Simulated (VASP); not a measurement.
# Ir (P6_3/mmc) in VASP: a series of runs

Runs on Ir. Level: PBE. Tasks: single point, relaxation of cell and atoms.

All numbers are computed with VASP 6.6.1; they aren't measurements. Logs are shortened: lines on timing, memory, paths and dates and some standing lists are left out, and cuts for length are marked.

## 1. Starting point

Symmetry: P6_3/mmc, No. 194, hexagonal system. The conventional cell has a = 2.746 Å, b = 2.746 Å, c = 8.898 Å, α = 90.00°, β = 90.00°, γ = 120.00°. Around Ir (site symmetry -3m) lie 12 Ir at 2.73 to 2.75 Å. Ir (site symmetry -6m2) has 12 Ir at 2.73 to 2.75 Å as nearest neighbours.

The cell was built by a generator and needn't be a form met in nature.

## 2. Single point, PBE

The input, INCAR:

```
SYSTEM = Ir
ALGO = Normal
EDIFF = 1E-7
ENCUT = 520
GGA = PE
ISIF = 2
ISMEAR = 0
LASPH = .TRUE.
LCHARG = .FALSE.
LREAL = .FALSE.
LWAVE = .FALSE.
NBANDS = 26
NELM = 100
PREC = Accurate
SIGMA = 0.1
```

The input, KPOINTS:

```
k-points
0
G
  9 9 2
  0 0 0
```

The input, POSCAR:

```
Ir
1.0
    2.7463478876      0.0000000000      0.0000000000
   -1.3731739438      2.3784070383      0.0000000000
    0.0000000000      0.0000000000      8.8977182189
Ir
4
Direct
    0.0000000000      0.0000000000      0.0000000000
    0.0000000000      0.0000000000      0.5000000000
    0.3333333333      0.6666666667      0.7500000000
    0.6666666667      0.3333333333      0.2500000000
```

Potentials or basis: VASP PAW PBE potentials, release 64 (Ir).

The run is started by

```console
$ cat potpaw_PBE.64/Ir/POTCAR > POTCAR
$ mpirun -np 1 vasp_std > vasp.out
```

OUTCAR:

```text
SYSTEM = Ir
   EDIFF = 1E-7
   ENCUT = 520
   GGA = PE
   ISIF = 2
   ISMEAR = 0
   LASPH = .TRUE.
   LREAL = .FALSE.
   NELM = 100
   PREC = Accurate

 ion  position               nearest neighbor table
   1  0.000  0.000  0.000-   3 2.73   4 2.73   4 2.73   3 2.73   4 2.73   3 2.73
   2  0.000  0.000  0.500-   3 2.73   4 2.73   4 2.73   3 2.73   4 2.73   3 2.73
   3  0.333  0.667  0.750-   1 2.73   2 2.73   1 2.73   2 2.73   1 2.73   2 2.73
   4  0.667  0.333  0.250-   1 2.73   2 2.73   1 2.73   2 2.73   1 2.73   2 2.73

  LATTYP: Found a hexagonal cell.
 ALAT       =     2.7463478876
 C/A-ratio  =     3.2398365331

  Lattice vectors:

 A1 = (   2.7463478876,   0.0000000000,   0.0000000000)
 A2 = (  -1.3731739438,   2.3784070383,   0.0000000000)
 A3 = (   0.0000000000,   0.0000000000,   8.8977182189)

Analysis of symmetry for initial positions (statically):
=====================================================================
 Subroutine PRICEL returns:
 Original cell was already a primitive cell.

 Routine SETGRP: Setting up the symmetry group for a
 hexagonal supercell.

 Subroutine GETGRP returns: Found 24 space group operations
 (whereof 12 operations were pure point group operations)
 out of a pool of 24 trial point group operations.

The static configuration has the point symmetry D_3d.
 The point group associated with its full space group is D_6h.

Analysis of symmetry for dynamics (positions and initial velocities):
=====================================================================
 Subroutine PRICEL returns:
 Original cell was already a primitive cell.

 Routine SETGRP: Setting up the symmetry group for a
 hexagonal supercell.

 Subroutine GETGRP returns: Found 24 space group operations
 (whereof 12 operations were pure point group operations)
 out of a pool of 24 trial point group operations.

The dynamic configuration has the point symmetry D_3d.
 The point group associated with its full space group is D_6h.

 Subroutine INISYM returns: Found 24 space group operations
 (whereof 12 operations are pure point group operations),
 and found     1 'primitive' translations

----------------------------------------------------------------------------------------

                                     Primitive cell

  volume of cell :      58.1193

  direct lattice vectors                    reciprocal lattice vectors
     2.746347888  0.000000000  0.000000000     0.364119930  0.210224739  0.000000000
    -1.373173944  2.378407038  0.000000000     0.000000000  0.420449479  0.000000000
     0.000000000  0.000000000  8.897718219     0.000000000  0.000000000  0.112388365

  length of vectors
     2.746347888  2.746347888  8.897718219     0.420449479  0.420449479  0.112388365

  position of ions in fractional coordinates (direct lattice)
     0.000000000  0.000000000  0.000000000
     0.000000000  0.000000000  0.500000000
     0.333333333  0.666666667  0.750000000
     0.666666667  0.333333333  0.250000000

  ion indices of the primitive-cell ions
   primitive index   ion index
                 1           1
                 2           2
                 3           3
                 4           4

----------------------------------------------------------------------------------------

 KPOINTS: k-points

Automatic generation of k-mesh.
 Grid dimensions read from file:
 generate k-points for:    9    9    2

 Generating k-lattice:

  Cartesian coordinates                     Fractional coordinates (reciprocal lattice)
     0.040457770  0.023358304  0.000000000     0.111111111  0.000000000  0.000000000
     0.000000000  0.046716609  0.000000000     0.000000000  0.111111111  0.000000000
     0.000000000  0.000000000  0.056194182     0.000000000  0.000000000  0.500000000

  Length of vectors
     0.046716609  0.046716609  0.056194182

  Shift w.r.t. Gamma in fractional coordinates (k-lattice)
     0.000000000  0.000000000  0.000000000

 Subroutine IBZKPT returns following result:
 ===========================================

 Found     24 irreducible k-points:

 Following reciprocal coordinates:
            Coordinates               Weight
  0.000000  0.000000  0.000000      1.000000
  0.111111  0.000000  0.000000      6.000000
  0.222222  0.000000  0.000000      6.000000
  0.333333  0.000000  0.000000      6.000000
  0.444444  0.000000  0.000000      6.000000
  0.111111  0.111111  0.000000      6.000000
[... 16 lines left out ...]
  0.333333  0.222222  0.500000     12.000000
  0.333333  0.333333  0.500000      2.000000
   k-points           NKPTS =     24   k-points in BZ     NKDIM =     24   number of bands    NBANDS=     26
   number of dos      NEDOS =    301   number of ions     NIONS =      4
   total plane-waves  NPLWV =  28000
   dimension x,y,z NGX =    20 NGY =   20 NGZ =   70
   dimension x,y,z NGXF=    40 NGYF=   40 NGZF=  140
   ions per type =               4
   NGX,Y,Z   is equivalent  to a cutoff of  12.11, 12.11, 13.08 a.u.
   NGXF,Y,Z  is equivalent  to a cutoff of  24.21, 24.21, 26.16 a.u.
 SYSTEM =  Ir
   PREC   = accura    normal or accurate (medium, high low for compatibility)
   ISTART =      0    job   : 0-new  1-cont  2-samecut
   ICHARG =      2    charge: 1-file 2-atom 10-const
   ISPIN  =      1    spin polarized calculation?
   LNONCOLLINEAR =      F non collinear calculations
   LSORBIT =      F    spin-orbit coupling
   LASPH  =      T    aspherical Exc in radial PAW
   ENCUT  =  520.0 eV  38.22 Ry    6.18 a.u.   5.11  5.11 16.54*2*pi/ulx,y,z
   NELM   =    100;   NELMIN=  2; NELMDL= -5     # of ELM steps
   EDIFF  = 0.1E-06   stopping-criterion for ELM
   LREAL  =      F    real-space projection
   EDIFFG = 0.1E-05   stopping-criterion for IOM
   NSW    =      0    number of steps for IOM
   IBRION =     -1    ionic relax: 0-MD 1-quasi-New 2-CG
   NFREE  =      0    steps in history (QN), initial steepest desc. (CG)
   ISIF   =      2    stress and relaxation
   ISYM   =      2    0-nonsym 1-usesym 2-fastsym
   POTIM  = 0.5000    time-step for ionic-motion
   TEBEG  =    0.0;   TEEND  =   0.0 temperature during run
   PSTRESS=    0.0 pullay stress
   NELECT =      36.0000    total number of electrons
   NUPDOWN=      -1.0000    fix difference up-down
   EMIN   =  10.00;   EMAX   =-10.00  energy-range for DOS
   EFERMI =   0.00;   METHOD = LEGACY
   ISMEAR =     0;   SIGMA  =   0.10  broadening in eV -4-tet -1-fermi 0-gaus
   EFERMI_NEDOS =   21; number of points for ismear=-14 and -15
   IALGO  =     38    algorithm
   IMIX   =      4    mixing-type and parameters
     AMIX     =   0.40;   BMIX     =  1.00
     AMIX_MAG =   1.60;   BMIX_MAG =  1.00
  volume/ion in A,a.u.               =      14.53        98.05
  Fermi-wavevector in a.u.,A,eV,Ry     =   1.395518  2.637147 26.496956  1.947471
  Thomas-Fermi vector in A             =   2.518962
   LORBIT       =      0    0 simple, 1 ext, 2 COOP (PROOUT), +10 PAW based schemes
   GGA     = PE    functional components
   LHFCALC =     F    Hartree Fock is set to
   AEXX    =    0.0000 exact exchange contribution
   IVDW    =     0    specifies the selected vdW correction
   LEPSILON=     F    determine dielectric tensor
   LRPA    =     F    only Hartree local field effects (RPA)
 non-spin polarized calculation
 Gauss-broadening in eV      SIGMA  =   0.10
  energy-cutoff  :      520.00
  volume of cell :       58.12
 maximum number of plane-waves:      1596
   NGX = 11   NGY = 11   NGZ = 33

 number of electron      36.0000003 magnetization

 Free energy of the ion-electron system (eV)
  ---------------------------------------------------
  ext. energy  EPLUGINS =         0.00000000
  ---------------------------------------------------
  free energy    TOTEN  =       -35.25668890 eV

  energy without entropy =      -35.24012634  energy(sigma->0) =      -35.24840762

 E-fermi :   9.9261     XC(G=0): -13.8287

 val. band max:        9.9053116974   @ k =   0.3333   0.0000   0.0000
 cond. band min:      10.0056677693   @ k =   0.3333   0.3333   0.0000
 fundamental gap:      0.1003560718
 Fermi energy:         9.9260746659

 k-point     1 :       0.0000    0.0000    0.0000
  band No.  band energies     occupation
      1      -0.8857      2.00000
      2       1.3090      2.00000
      3       1.3333      2.00000
      4       2.1541      2.00000
      5       5.7342      2.00000
      6       5.7838      2.00000
[... 18 lines left out ...]
     25      16.9738      0.00000
     26      22.9492      0.00000

 k-point     2 :       0.1111    0.0000    0.0000
  band No.  band energies     occupation
      1      -0.4229      2.00000
      2       1.7354      2.00000
      3       1.7592      2.00000
      4       2.5649      2.00000
      5       5.2223      2.00000
      6       5.4889      2.00000
[... 18 lines left out ...]
     25      16.8320      0.00000
     26      23.5690      0.00000

 k-point     3 :       0.2222    0.0000    0.0000
  band No.  band energies     occupation
      1       0.8007      2.00000
      2       2.5918      2.00000
      3       2.6136      2.00000
      4       3.3956      2.00000
      5       4.6100      2.00000
      6       4.9090      2.00000
[... 18 lines left out ...]
     25      16.5242      0.00000
     26      23.3209      0.00000

 k-point     4 :       0.3333    0.0000    0.0000
  band No.  band energies     occupation
      1       2.0327      2.00000
      2       2.6797      2.00000
      3       2.8725      2.00000
      4       3.3905      2.00000
      5       4.2894      2.00000
      6       4.3014      2.00000
[... 18 lines left out ...]
     25      17.4308      0.00000
     26      19.5018      0.00000

 k-point     5 :       0.4444    0.0000    0.0000
  band No.  band energies     occupation
      1       2.1830      2.00000
      2       2.3552      2.00000
      3       2.8006      2.00000
      4       3.3542      2.00000
      5       3.8803      2.00000
      6       4.2873      2.00000
[... 18 lines left out ...]
     25      17.3650      0.00000
     26      17.5861      0.00000

 k-point     6 :       0.1111    0.1111    0.0000
  band No.  band energies     occupation
      1       0.4362      2.00000
      2       2.4352      2.00000
      3       2.4553      2.00000
      4       3.2572      2.00000
      5       4.7252      2.00000
      6       5.1585      2.00000
[... 427 lines left out ...]
 k-point    21 :       0.4444    0.1111    0.5000
  band No.  band energies     occupation
      1       2.9600      2.00000
      2       2.9600      2.00000
      3       3.0417      2.00000
      4       3.0417      2.00000
      5       3.5465      2.00000
      6       3.5465      2.00000
[... 18 lines left out ...]
     25      17.5610      0.00000
     26      17.5610      0.00000

 k-point    22 :       0.2222    0.2222    0.5000
  band No.  band energies     occupation
      1       3.1327      2.00000
      2       3.1327      2.00000
      3       3.7064      2.00000
      4       3.7064      2.00000
      5       4.6834      2.00000
      6       4.6834      2.00000
[... 18 lines left out ...]
     25      18.9367      0.00000
     26      18.9367      0.00000

 k-point    23 :       0.3333    0.2222    0.5000
  band No.  band energies     occupation
      1       3.4941      2.00000
      2       3.4941      2.00000
      3       3.6352      2.00000
      4       3.6352      2.00000
      5       4.2951      2.00000
      6       4.2951      2.00000
[... 18 lines left out ...]
     25      17.5878      0.00000
     26      17.5878      0.00000

 k-point    24 :       0.3333    0.3333    0.5000
  band No.  band energies     occupation
      1       3.6499      2.00000
      2       3.6499      2.00000
      3       4.1520      2.00000
      4       4.1520      2.00000
      5       4.6261      2.00000
      6       4.6261      2.00000
[... 18 lines left out ...]
     25      16.4252      0.00000
     26      16.4252      0.00000

------------------------ aborting loop because EDIFF is reached ----------------------------------------

  FORCE on cell =-STRESS in cart. coord.  units (eV):
  Direction    XX          YY          ZZ          XY          YZ          ZX
  --------------------------------------------------------------------------------------
  -------------------------------------------------------------------------------------
  Total        0.1722950      0.1722950      0.1907379     -0.0000000      0.0000000      0.0000000
  in kB        4.7496652      4.7496652      5.2580803     -0.0000000      0.0000000      0.0000000
  external PRESSURE =       4.9191369 kB  Pullay stress =       0.0000000 kB

 VOLUME and BASIS-vectors are now :
 -----------------------------------------------------------------------------
  energy-cutoff  :      520.00
  volume of cell :       58.12
      direct lattice vectors                 reciprocal lattice vectors
     2.746347888  0.000000000  0.000000000     0.364119930  0.210224739  0.000000000
    -1.373173944  2.378407038  0.000000000     0.000000000  0.420449479  0.000000000
     0.000000000  0.000000000  8.897718219     0.000000000  0.000000000  0.112388365

 POSITION                                       TOTAL-FORCE (eV/Angst)
 -----------------------------------------------------------------------------------
      0.00000      0.00000      0.00000        -0.000000      0.000000      0.000000
      0.00000      0.00000      4.44886        -0.000000      0.000000      0.000000
     -0.00000      1.58560      6.67329         0.000000     -0.000000     -0.000000
      1.37317      0.79280      2.22443        -0.000000     -0.000000      0.000000
 -----------------------------------------------------------------------------------
    total drift:                                0.000000     -0.000000      0.000000

  FREE ENERGIE OF THE ION-ELECTRON SYSTEM (eV)
  ---------------------------------------------------
  free  energy   TOTEN  =       -35.2566888991 eV

  energy  without entropy=      -35.2401263442  energy(sigma->0) =      -35.24840762
```

Wall time 16 s (1 thread of Intel Xeon 6975P-C (Granite Rapids), shared host); peak memory 0.18 GiB.

What came out:

- Free energy: -35.2567 eV
- Pressure: 0.5 GPa
- Band gap on the k mesh: none (metal or under the smearing width)

## 3. Relaxation of cell and atoms, PBE

This run uses another cell than the first one, of 15.31 Å³/atom, 1.054 times its volume.

The input, INCAR:

```
PREC = Accurate
ENCUT = 600
EDIFF = 1E-6
ISMEAR = 0
SIGMA = 0.1
LREAL = F
LASPH = T
NELM = 100
ALGO = Fast
ISIF = 3
LWAVE = F
LCHARG = F
GGA = PE
IBRION = 2
NSW = 90
EDIFFG = -0.04
```

The input, KPOINTS:

```
regular mesh
0
Gamma
  9 9 2
```

The input, POSCAR:

```
Ir
1.0
    2.7989532549      0.0000000000      0.0000000000
   -1.3994766274      2.4239646228      0.0000000000
    0.0000000000      0.0000000000      9.0271766845
Ir
4
Direct
    0.0000000000      0.0000000000      0.0000000000
    0.0000000000      0.0000000000      0.5000000000
    0.3333333333      0.6666666667      0.7500000000
    0.6666666667      0.3333333333      0.2500000000
```

Potentials or basis: VASP PAW PBE potentials, release 64 (Ir).

The run is started by

```console
$ cat potpaw_PBE.64/Ir/POTCAR > POTCAR
$ mpirun -np 1 vasp_std > vasp.out
```

OUTCAR:

```text
PREC = Accurate
   ENCUT = 600
   EDIFF = 1E-6
   ISMEAR = 0
   LREAL = F
   LASPH = T
   NELM = 100
   ISIF = 3
   GGA = PE
   IBRION = 2
   NSW = 90
   EDIFFG = -0.04

 ion  position               nearest neighbor table
   1  0.000  0.000  0.000-   3 2.78   4 2.78   4 2.78   3 2.78   4 2.78   3 2.78
   2  0.000  0.000  0.500-   3 2.78   4 2.78   4 2.78   3 2.78   4 2.78   3 2.78
   3  0.333  0.667  0.750-   1 2.78   2 2.78   1 2.78   2 2.78   1 2.78   2 2.78
   4  0.667  0.333  0.250-   1 2.78   2 2.78   1 2.78   2 2.78   1 2.78   2 2.78

  LATTYP: Found a hexagonal cell.
 ALAT       =     2.7989532549
 C/A-ratio  =     3.2251973729

  Lattice vectors:

 A1 = (   2.7989532549,   0.0000000000,   0.0000000000)
 A2 = (  -1.3994766274,   2.4239646228,   0.0000000000)
 A3 = (   0.0000000000,   0.0000000000,   9.0271766845)

Analysis of symmetry for initial positions (statically):
=====================================================================
 Subroutine PRICEL returns:
 Original cell was already a primitive cell.

 Routine SETGRP: Setting up the symmetry group for a
 hexagonal supercell.

 Subroutine GETGRP returns: Found 24 space group operations
 (whereof 12 operations were pure point group operations)
 out of a pool of 24 trial point group operations.
[... 175 lines left out ...]

  FORCE on cell =-STRESS in cart. coord.  units (eV):
  Direction    XX          YY          ZZ          XY          YZ          ZX
  --------------------------------------------------------------------------------------
  -------------------------------------------------------------------------------------
  Total       -6.0755457     -6.0755457     -5.4970921     -0.0000000      0.0000000     -0.0000000
  in kB     -158.9359010   -158.9359010   -143.8035920     -0.0000000      0.0000000     -0.0000000
  external PRESSURE =    -153.8917980 kB  Pullay stress =       0.0000000 kB
[... 25 lines left out ...]
--------------------------------------- Ionic step        2  -------------------------------------------

 number of electron      36.0000001 magnetization

 E-fermi :  13.0079     XC(G=0): -14.8439

 val. band max:       12.9409526710   @ k =   0.3333   0.1111   0.5000
 cond. band min:      13.0214473136   @ k =   0.3333   0.0000   0.0000
 fundamental gap:      0.0804946427
 Fermi energy:        13.0079118897

 k-point     1 :       0.0000    0.0000    0.0000
  band No.  band energies     occupation
      1       0.3364      2.00000
      2       2.7978      2.00000
      3       2.8314      2.00000
      4       3.3375      2.00000
      5       7.6775      2.00000
      6       7.7373      2.00000
[... 778 lines left out ...]
--------------------------------------- Ionic step        7  -------------------------------------------

 number of electron      35.9999997 magnetization

 Free energy of the ion-electron system (eV)
  ---------------------------------------------------
  ext. energy  EPLUGINS =         0.00000000
  ---------------------------------------------------
  free energy    TOTEN  =       -35.25775107 eV

  energy without entropy =      -35.24115529  energy(sigma->0) =      -35.24945318

 E-fermi :   9.9006     XC(G=0): -13.8197

 val. band max:        9.8798026434   @ k =   0.3333   0.0000   0.0000
 cond. band min:       9.9794127556   @ k =   0.3333   0.3333   0.0000
 fundamental gap:      0.0996101122
 Fermi energy:         9.9006066365

 k-point     1 :       0.0000    0.0000    0.0000
  band No.  band energies     occupation
      1      -0.8952      2.00000
      2       1.2969      2.00000
      3       1.3210      2.00000
      4       2.1440      2.00000
      5       5.7178      2.00000
      6       5.7671      2.00000
[... 620 lines left out ...]
  FREE ENERGIE OF THE ION-ELECTRON SYSTEM (eV)
  ---------------------------------------------------
  free  energy   TOTEN  =       -35.2577510732 eV

  energy  without entropy=      -35.2411552863  energy(sigma->0) =      -35.24945318

 reached required accuracy - stopping structural energy minimisation
```

Wall time 99 s (1 thread of Intel Xeon 6975P-C (Granite Rapids), shared host); peak memory 0.21 GiB.

What came out:

```yaml
Free_energy: -35.2578 eV
Relaxed_volume: 14.55 Å³/atom
Relaxed_cell: a = 2.748 Å, b = 2.748 Å, c = 8.903 Å, α = 90.00°, β = 90.00°, γ = 120.00°
Space_group_after_relaxing_to_0.05_Å: P6_3/mmc (No. 194)
Energy_gained_by_relaxing: 38.7 meV/atom
Ionic_steps: 7
Pressure_after_relaxing: 0.1 GPa
```

Step by step:
| step | energy change (eV) | largest force (eV/Å) | pressure (GPa) | volume (Å³) |
| --- | --- | --- | --- | --- |
| 1 | 0.0000 | 0.0000 | -15.39 | 61.25 |
| 2 | 2.0233 | 0.0000 | 90.97 | 49.11 |
| 3 | -0.1536 | 0.0000 | -1.22 | 58.42 |
| 4 | -0.1544 | 0.0000 | -0.27 | 58.26 |
| 5 | -0.1544 | 0.0000 | 0.12 | 58.21 |
| 6 | -0.1546 | 0.0000 | 0.04 | 58.21 |
| 7 | -0.1549 | 0.0000 | 0.05 | 58.21 |

Final structure:
```
CELL_PARAMETERS angstrom
2.74765 0.00000 0.00000
-1.37382 2.37953 0.00000
0.00000 0.00000 8.90267
ATOMIC_POSITIONS crystal
Ir 0.00000 0.00000 0.00000
Ir 0.00000 0.00000 0.50000
Ir 0.33333 0.66667 0.75000
Ir 0.66667 0.33333 0.25000
```

Levels at points of the mesh, in eV from the Fermi level:
```tsv
k point	band 16	band 17	band 18	band 19	band 20	band 21
(0.00, 0.00, 0.00)	-1.72	-1.72	-1.00	-1.00	-0.60	-0.30
(0.00, 0.00, 0.50)	-2.53	-1.32	-1.32	-1.32	-1.32	0.23
```

Caveat: the bands computed are all filled at some k points, so no gap is given.

The «fundamental gap» in VASP's log is the distance between the sampled levels on either side of the Fermi energy, which even a metal has on a finite mesh.

Follow-up:

There is a warning in the output of one of the VASP runs behind these results (Ir, PBE, 9×9×2 mesh):

```
Your highest band is occupied at some k-points! Unless you are
performing a calculation for an insulator or semiconductor, without
unoccupied bands, you have included TOO FEW BANDS!! Please increase
the parameter NBANDS in file INCAR to ensure that the highest band
is unoccupied at all k-points. It is always recommended to include
a few unoccupied bands to accelerate the convergence of
molecular-dynamics runs (even for insulators or semiconductors),
since the presence of unoccupied bands improves wavefunction
prediction and helps to suppress 'band-crossings'.
```

With 22 bands the highest one wasn't always empty. A run without an empty band can't tell whether further states should be occupied, and if they should, its results are off.

The run was repeated with this line in the INCAR, all else as before:

```
NBANDS = 31
```

The warning no longer appears.

|  | first run | second run |
| --- | --- | --- |
| energy per atom, σ → 0 (eV) | -8.8124 | -8.8124 |
| relaxed volume per atom (Å³) | 14.55 | 14.55 |
| relaxed length of the first cell vector (Å) | 2.748 | 2.748 |
| relaxed length of the third cell vector (Å) | 8.903 | 8.903 |

Here the values hardly move, which could only be known by checking.

Both runs used VASP 6.6.1, the later one in a build with local bug fixes. The second took 115 s on one core of an Intel Xeon 6975P-C, on a shared host.
